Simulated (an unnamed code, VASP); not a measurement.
# Cross-check of CdS (Hawleyite) between VASP and the unnamed code

Aim: how closely do two programs agree when they are given the same cell, functional and k mesh? The cell is taken from a series of runs on this material, whose earlier steps may have relaxed, scaled, displaced or heated it; both programs get it as it stands.

Main program and level: unnamed code; plane waves, with VASP 6.6.1 beside it; G0W0 gap at PBE.

## (1) Starting point

Symmetry: F-43m, No. 216, cubic system. The conventional cell has a = 5.833 Å, b = 5.833 Å, c = 5.833 Å, α = 90.00°, β = 90.00°, γ = 90.00°. Nearest to Cd lie 4 S at 2.53 Å. Nearest to S lie 4 Cd at 2.53 Å. Farther neighbours and most contacts between anions are not listed.

As a file:

```xyz
2
Lattice="0.0000 2.9165 2.9165 2.9165 0.0000 2.9165 2.9165 2.9165 0.0000" Properties=species:S:1:pos:R:3 pbc="T T T"
Cd    0.0000    0.0000    0.0000
S     1.4583    1.4583    1.4583
```

## (2) VASP: G0W0 gap, PBE

Quasiparticle shifts depend on high empty states and on the cores, so they are the hardest test of two PAW sets.

Lines of VASP's logs that name or quote its potential files are left out.

The run reads the wave functions of an earlier VASP run, which isn't shown here.

The input, INCAR:

```
SYSTEM = CdS
PREC = Accurate
ENCUT = 380
ISMEAR = 0
SIGMA = 0.01
LREAL = .FALSE.
GGA = PE
NBANDS = 161
ALGO = EVGW0
NELMGW = 1
ENCUTGW = 120
NOMEGA = 64
PRECFOCK = Fast
NBANDSGW = 21
LWAVE = .FALSE.
LCHARG = .FALSE.
```

The input, POSCAR:

```
CdS
1.0
    0.0000000000      2.9165000000      2.9165000000
    2.9165000000      0.0000000000      2.9165000000
    2.9165000000      2.9165000000      0.0000000000
Cd S
1 1
Direct
    0.0000000000      0.0000000000      0.0000000000
    0.2500000000      0.2500000000      0.2500000000
```

The input, KPOINTS:

```
Automatic mesh
0
Gamma
4 4 4
0 0 0
```

The projector-augmented-wave data sets are Cd_sv_GW and S_GW (PBE family, release 64).

The run is started by

```sh
$ export OMP_NUM_THREADS=4
$ mpirun -np 1 vasp_std
```

Numbers of over 12 decimals in the logs are rounded to 6 here.

The log of the run:

```text
[banner, memory and clock lines left out]
running    1 mpi-ranks, on    1 nodes
 distrk:  each k-point on    1 cores,    1 groups
 distr:  one band on    1 cores,    1 groups
 Offloading initialized ...    1 GPUs detected
 POSCAR found type information on POSCAR CdS
 POSCAR found :  2 types and       2 ions
|                                                                             |
|           W    W    AA    RRRRR   N    N  II  N    N   GGGG   !!!           |
|           W    W   A  A   R    R  NN   N  II  NN   N  G    G  !!!           |
|           W    W  A    A  R    R  N N  N  II  N N  N  G       !!!           |
|           W WW W  AAAAAA  RRRRR   N  N N  II  N  N N  G  GGG   !            |
|           WW  WW  A    A  R   R   N   NN  II  N   NN  G    G                |
|           W    W  A    A  R    R  N    N  II  N    N   GGGG   !!!           |
|                                                                             |
|     The default for ENCUTGWSOFT is different in this version of VASP.       |
|     please manually set ENCUTGWSOFT =120 in the INCAR file.                 |
|                                                                             |

 LDA part: xc-table for (Slater+PW92), standard interpolation
 found WAVECAR, reading the header
 POSCAR, INCAR and KPOINTS ok, starting setup
 FFT: planning ... GRIDC
 FFT: planning ... GRID_SOFT
 FFT: planning ... GRID
 reading WAVECAR
 the WAVECAR file was read successfully
 initial charge from wavefunction

 The Fermi energy was updated, please check that it is located mid-gap
 values below the HOMO (VB) or above the LUMO (CB) will cause erroneous energies
 E-fermi :   3.4560

 calculate exact exchange contribution
 the WAVEDER file was read successfully
|                                                                             |
|           W    W    AA    RRRRR   N    N  II  N    N   GGGG   !!!           |
|           W    W   A  A   R    R  NN   N  II  NN   N  G    G  !!!           |
|           W    W  A    A  R    R  N N  N  II  N N  N  G       !!!           |
|           W WW W  AAAAAA  RRRRR   N  N N  II  N  N N  G  GGG   !            |
|           WW  WW  A    A  R   R   N   NN  II  N   NN  G    G                |
|           W    W  A    A  R    R  N    N  II  N    N   GGGG   !!!           |
|                                                                             |
|     Automatic setting of frequency mesh for GW failed. Frequency mesh       |
|     properly not suitable for determining QP energies. Consider             |
|     increasing number of kpoints.                                           |
|                                                                             |

energies w=
    0.000    0.000    1.091    0.000    2.179    0.000    3.263    0.000
    4.340    0.000    5.409    0.000    6.467    0.000    7.514    0.000
    8.548    0.000    9.569    0.000   10.576    0.000   11.569    0.000
   12.549    0.000   13.517    0.000   14.472    0.000   15.416    0.000
   16.350    0.000   17.275    0.000   18.193    0.000   19.104    0.000
   20.012    0.000   20.917    0.000   21.821    0.000   22.726    0.000
   23.635    0.000   24.549    0.000   25.470    0.000   26.402    0.000
   27.346    0.000   28.306    0.000   29.284    0.000   30.283    0.000
   31.308    0.000   32.361    0.000   33.447    0.000   34.572    0.000
   35.739    0.000   36.955    0.000   38.227    0.000   39.562    0.000
   40.969    0.000   42.458    0.000   44.039    0.000   45.727    0.000
   47.538    0.000   49.489    0.000   51.602    0.000   53.905    0.000
   56.430    0.000   59.214    0.000   62.307    0.000   65.768    0.000
   69.674    0.000   74.122    0.000   79.240    0.000   85.195    0.000
   92.218    0.000  100.624    0.000  110.869    0.000  123.628    0.000
  139.944    0.000  161.528    0.000  191.382    0.000  235.314    0.000
 responsefunction array rank=     169
 LDA part: xc-table for (Slater+PW92), standard interpolation

 allocating  64 responsefunctions rank=   169
 shmem allocating  64 responsefunctions rank=   169
 response function shared by NCSHMEM nodes    1
 Doing            64  frequencies on each core in blocks of            64
NQ=   1    0.0000    0.0000    0.0000,
|.........|.........|.........|.........|.........|.........|.........|.........
 performed        300000 updates of chi_q(r,r)
 total number of BLAS operations         68.63 Gflops
NQ=   2    0.2500    0.0000    0.0000,
|.........|.........|.........|.........|.........|.........|.........|.........
 performed        789000 updates of chi_q(r,r)
 total number of BLAS operations        156.78 Gflops
NQ=   3    0.5000    0.0000    0.0000,
|.........|.........|.........|.........|.........|.........|.........|.........
 performed       1224000 updates of chi_q(r,r)
 total number of BLAS operations        241.58 Gflops
NQ=   4    0.2500    0.2500    0.0000,
|.........|.........|.........|.........|.........|.........|.........|.........
 performed       1713000 updates of chi_q(r,r)
 total number of BLAS operations        328.56 Gflops
NQ=   5    0.5000    0.2500    0.0000,
|.........|.........|.........|.........|.........|.........|.........|.........
 performed       2351000 updates of chi_q(r,r)
 total number of BLAS operations        435.95 Gflops
NQ=   6   -0.2500    0.2500    0.0000,
|.........|.........|.........|.........|.........|.........|.........|.........
 performed       2935000 updates of chi_q(r,r)
 total number of BLAS operations        532.89 Gflops
NQ=   7    0.5000    0.5000    0.0000,
|.........|.........|.........|.........|.........|.........|.........|.........
 performed       3330000 updates of chi_q(r,r)
 total number of BLAS operations        604.00 Gflops
NQ=   8   -0.2500    0.5000    0.2500,
|.........|.........|.........|.........|.........|.........|.........|.........
 performed       3806000 updates of chi_q(r,r)
 total number of BLAS operations        682.99 Gflops
 resolving degeneracies of screened two electron integrals

 calculate QP shifts <psi_nk| G(iteration)W_0 |psi_nk>: iteration 1
 entering main loop
```

Parts of OUTCAR (step 2):

```text
ion  position               nearest neighbor table
   1  0.000  0.000  0.000-   2 2.53   2 2.53   2 2.53   2 2.53
   2  0.250  0.250  0.250-   1 2.53   1 2.53   1 2.53   1 2.53

  LATTYP: Found a face centered cubic cell.
 ALAT       =     5.8330000000

 Subroutine GETGRP returns: Found 24 space group operations
 (whereof 24 operations were pure point group operations)

The static configuration has the point symmetry T_d .

 Found      8 irreducible k-points:

   k-points           NKPTS =      8   k-points in BZ     NKDIM =     64   number of bands    NBANDS=    161

   dimension x,y,z NGX =    28 NGY =   28 NGZ =   28
   dimension x,y,z NGXF=    56 NGYF=   56 NGZF=   56

   ENCUT  =  380.0 eV  27.93 Ry    5.28 a.u.   6.56  6.56  6.56*2*pi/ulx,y,z

   NELECT =      26.0000    total number of electrons

  energy-cutoff  :      380.00
  volume of cell :       49.62
      direct lattice vectors                 reciprocal lattice vectors
     0.000000000  2.916500000  2.916500000    -0.171438368  0.171438368  0.171438368
     2.916500000  0.000000000  2.916500000     0.171438368 -0.171438368  0.171438368
     2.916500000  2.916500000  0.000000000     0.171438368  0.171438368 -0.171438368

 k-points in reciprocal lattice and weights: Automatic mesh
   0.00000000  0.00000000  0.00000000       0.016
   0.25000000  0.00000000  0.00000000       0.125
   0.50000000  0.00000000  0.00000000       0.063
   0.25000000  0.25000000  0.00000000       0.094
   0.50000000  0.25000000  0.00000000       0.375
  -0.25000000  0.25000000  0.00000000       0.188
   0.50000000  0.50000000  0.00000000       0.047
  -0.25000000  0.50000000  0.25000000       0.094

 E-fermi :   3.4560

 QP shifts <psi_nk| G(iteration)W_0 |psi_nk>: iteration 1
 for sc-GW calculations column KS-energies equals QP-energies in previous step
 and V_xc(KS)=  KS-energies - (<T + V_ion + V_H > + <T+V_H+V_ion>^1  + <V_x>^1)
 k-point   1 :       0.0000    0.0000    0.0000
  band No.  KS-energies  QP-energies   sigma(KS)   V_xc(KS)     V^pw_x(r,r')   Z            occupation Imag(sigma)
    ...
     10      -4.3777      -6.0267     -27.4865     -25.2792     -32.9546       0.7471       2.0000       0.6171
     11       2.8923       2.1426     -16.2833     -15.3118     -18.2299       0.7717       2.0000       0.3314
     12       2.8923       2.1426     -16.2833     -15.3118     -18.2299       0.7717       2.0000       0.3314
     13       2.8923       2.1426     -16.2833     -15.3118     -18.2299       0.7717       2.0000       0.3314
     14       4.0198       4.3440     -10.1972     -10.5972      -6.6314       0.8105       0.0000      -0.2940
     15       9.4149      10.0034      -9.8394     -10.5686      -5.6846       0.8070       0.0000      -0.4185
     16       9.4149      10.0034      -9.8394     -10.5686      -5.6846       0.8070       0.0000      -0.4185
     17       9.4149      10.0034      -9.8394     -10.5686      -5.6846       0.8070       0.0000      -0.4185
    ...

 k-point   2 :       0.2500    0.0000    0.0000
  band No.  KS-energies  QP-energies   sigma(KS)   V_xc(KS)     V^pw_x(r,r')   Z            occupation Imag(sigma)
    ...
     10      -4.3731      -6.0265     -27.4888     -25.2815     -32.9625       0.7490       2.0000       0.6193
     11       0.3954      -0.5625     -15.0201     -13.7783     -17.2966       0.7714       2.0000       0.4528
     12       2.4963       1.6998     -15.8350     -14.8011     -17.8363       0.7704       2.0000       0.3498
     13       2.4963       1.6998     -15.8350     -14.8011     -17.8363       0.7704       2.0000       0.3498
     14       5.6580       6.0944     -10.5855     -11.1280      -6.8728       0.8044       0.0000      -0.3261
     15       9.1590       9.6628      -9.8560     -10.4841      -5.7200       0.8020       0.0000      -0.4398
     16       9.9184      10.5304      -9.9505     -10.7116      -5.7031       0.8040       0.0000      -0.4479
     17       9.9184      10.5304      -9.9505     -10.7116      -5.7031       0.8040       0.0000      -0.4479
    ...

 k-point   3 :       0.5000    0.0000    0.0000
  band No.  KS-energies  QP-energies   sigma(KS)   V_xc(KS)     V^pw_x(r,r')   Z            occupation Imag(sigma)
    ...
     10      -3.9950      -5.5653     -26.9382     -24.8416     -32.3745       0.7490       2.0000       0.6598
     11      -1.5137      -2.6567     -12.9599     -11.4695     -15.6829       0.7670       2.0000       0.6625
     12       2.1417       1.3021     -15.4205     -14.3301     -17.4845       0.7700       2.0000       0.3696
     13       2.1417       1.3021     -15.4205     -14.3301     -17.4845       0.7700       2.0000       0.3696
     14       5.8887       6.3666     -10.3866     -10.9760      -6.5719       0.8108       0.0000      -0.3314
     15       9.8810      10.4535      -9.8284     -10.5381      -5.6800       0.8068       0.0000      -0.4412
     16       9.8810      10.4535      -9.8284     -10.5381      -5.6800       0.8068       0.0000      -0.4412
     17      10.3454      10.7872      -9.5528     -10.1096      -5.0741       0.7936       0.0000      -0.5687
    ...

 k-point   4 :       0.2500    0.2500    0.0000
  band No.  KS-energies  QP-energies   sigma(KS)   V_xc(KS)     V^pw_x(r,r')   Z            occupation Imag(sigma)
    ...
     10      -4.3342      -5.9869     -27.6011     -25.3974     -33.0828       0.7500       2.0000       0.6163
     11       0.5722      -0.3440     -15.6413     -14.4554     -17.8725       0.7726       2.0000       0.4338
     12       1.8727       1.0053     -15.1625     -14.0350     -17.2550       0.7694       2.0000       0.3817
     13       1.8727       1.0053     -15.1625     -14.0350     -17.2550       0.7694       2.0000       0.3817
     14       6.4750       6.9062     -10.6453     -11.1850      -6.9250       0.7991       0.0000      -0.3512
     15       7.6997       8.2019      -9.8954     -10.5139      -5.9677       0.8119       0.0000      -0.3685
     16      11.0010      11.6694     -10.1942     -11.0305      -5.6841       0.7993       0.0000      -0.5247
     17      11.0010      11.6694     -10.1942     -11.0305      -5.6841       0.7993       0.0000      -0.5247
    ...

[... 4 further parts left out ...]
```

## Going back to the frequency grid

The log of VASP's run of step 2 flags a fault:

```text
 -----------------------------------------------------------------------------
|                                                                             |
|           W    W    AA    RRRRR   N    N  II  N    N   GGGG   !!!           |
|           W    W   A  A   R    R  NN   N  II  NN   N  G    G  !!!           |
|           W    W  A    A  R    R  N N  N  II  N N  N  G       !!!           |
|           W WW W  AAAAAA  RRRRR   N  N N  II  N  N N  G  GGG   !            |
|           WW  WW  A    A  R   R   N   NN  II  N   NN  G    G                |
|           W    W  A    A  R    R  N    N  II  N    N   GGGG   !!!           |
|                                                                             |
|     Automatic setting of frequency mesh for GW failed. Frequency mesh       |
|     properly not suitable for determining QP energies. Consider             |
|     increasing number of kpoints.                                           |
|                                                                             |
 -----------------------------------------------------------------------------
```

With NOMEGA = 64 and the range left to VASP, the grid reaches 235 eV, and near 10 eV its points lie 1.01 eV apart. Its first step, 1.09 eV, is too large beside a starting gap of 1.13 eV. The warning suggests more k points, but the grid itself can be refined on the same mesh. A coarse grid also brings a wide broadening, because the default CSHIFT goes as OMEGAMAX/NOMEGA, and that shifts the quasiparticle levels.

The cure is more frequencies, with the end of the grid's dense part (OMEGAMAX) set by hand. CSHIFT is fixed as well, or the broadening would change with every grid. After a fresh ground state and empty bands, the GW step runs with these changes:

```diff
-NOMEGA = 64
+NOMEGA = 384
+KPAR = 2
+MAXMEM = 1400
+OMEGAMAX = 30
+CSHIFT = 0.2
```

MAXMEM only caps each rank's memory and KPAR shares the k points among the ranks. Started by `mpirun -np 14 vasp_std`, it gives these band edges in OUTCAR:

```text
 k-point   1 :       0.0000    0.0000    0.0000
  band No.  KS-energies  QP-energies   sigma(KS)   V_xc(KS)     V^pw_x(r,r')   Z            occupation Imag(sigma)
    ...
     13       2.8923       2.3225     -16.0956     -15.3118     -18.2299       0.7269       2.0000       0.0464
     14       4.0198       4.1541     -10.4199     -10.5972      -6.6314       0.7573       0.0000      -0.0528
```

One finer run alone wouldn't show convergence, so it is part of a series:

| run | NOMEGA | OMEGAMAX (eV) | CSHIFT (eV) | spacing near 10 eV (eV) | grid warning | gap (eV) |
| --- | --- | --- | --- | --- | --- | --- |
| first run | 64 | default | default | 1.01 | yes | 2.201 |
| the same again | 64 | default | default | 1.01 | yes | 2.201 |
| test | 192 | 30 | 0.4 | 0.30 | no | 1.878 |
| test | 192 | 30 | 0.2 | 0.30 | no | 1.827 |
| rerun | 384 | 30 | 0.2 | 0.15 | no | 1.832 |
| test | 384 | 30 | 0.1 | 0.15 | no | 1.821 |

Doubling the grid from 192 to 384 points moves the gap by 5 meV, and the warning is gone. Halving the broadening from 0.4 to 0.2 eV moves it by 51 meV, and halving it again by 11 meV. That leaves about 0.03 eV of doubt from the frequency integration. The first run was on 1 × NVIDIA H100 80GB HBM3 (shared with other runs) with 1 MPI rank × 4 threads of AMD EPYC 7R13 (Zen 3), shared host. The new runs used another build of VASP 6.6.1, on 14 MPI ranks of AMD EPYC (Zen 4) in a virtual machine, shared host.

The quasiparticle gap on this mesh is 1.83 eV, not 2.20 eV: the first grid put it 0.37 eV (20 %) too high. Any other number that rests on VASP's first quasiparticle levels is still that of the coarse grid. Convergence in the bands, the response cutoff and the k mesh is a separate matter, which this test doesn't settle.

(Continued in part 2 of 2.)

[Lines on the potential files, build, host, timing and source positions are cut from VASP's logs without a mark.]

[Logs are printed without paths, hosts, clocks, repeated set-up lines and the standing remarks that a program may print on its own settings, such as how far it seeks lower states.]

[Hosts, paths, dates, database ids (printed as entryN), source tags and the programs' standing remarks are cut or masked in the printed files.]
